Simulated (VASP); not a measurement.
A run of VASP 6.6.1:

The input INCAR:

```
SYSTEM = MgO
PREC = Accurate ; ENCUT = 600
EDIFF = 1E-6 ; ISMEAR = -1
SIGMA = 0.02 ; LREAL = .False.
LASPH = .True. ; NELM = 120
ALGO = Normal ; ISIF = 2
LWAVE = .False. ; LCHARG = .False.
GGA = CA ; NBANDS = 24
GGA_COMPAT = .False.
```

KPOINTS

```
regular mesh
0
Gamma
  12 12 6
  0 0 0
```

File POSCAR:

```
MgO
1.0
    3.4511497195      0.0000000000      0.0000000000
   -1.7255748598      2.9887833293      0.0000000000
    0.0000000000      0.0000000000      4.1376089274
Mg O
2 2
Direct
    0.3333333333      0.6666666667      0.2500000000
    0.6666666667      0.3333333333      0.7500000000
    0.6666666667      0.3333333333      0.2500000000
    0.3333333333      0.6666666667      0.7500000000
```

Potentials or basis: VASP PAW LDA potentials, release 64 (Mg_sv, O).

Command:

```bash
$ cat potpaw_LDA.64/Mg_sv/POTCAR potpaw_LDA.64/O/POTCAR > POTCAR
$ mpirun -np 1 vasp_std > vasp.out
```

Hardware: 1 thread of Intel(R) Xeon(R) 6975P-C (Granite Rapids), with other jobs on the host.

Q: Estimate the wall time of this run.

A: Wall time 36 s on 1 thread of Intel(R) Xeon(R) 6975P-C (Granite Rapids) (shared host), peak memory 0.2 GiB. Counts: scf iterations 13, k points 76.

Follow-up:

A setting needs another look in the VASP run above. ENCUT = 600 eV leaves little margin over the default cutoff (ENMAX) of the Mg_sv potential. An incomplete basis shows most in the stress, where it acts as a false pressure (Pulay stress), and so also in a relaxed cell. The usual choice for stresses is about 1.3 times the largest ENMAX.

The run was repeated with this line in the INCAR, and nothing else changed:

```
ENCUT = 650
```

|  | first run | second run |
| --- | --- | --- |
| pressure (GPa) | 0.36 | 0.03 |

With the change the pressure falls by 0.33 GPa. As far as this setting goes, the second run's values are the better ones. The other settings and the input cell are as before, and weren't tested.

Both runs used VASP 6.6.1, the later one in a build with local bug fixes that don't change this comparison. The second took 64 s on one core of an Intel Xeon Platinum 8375C, on a shared host.
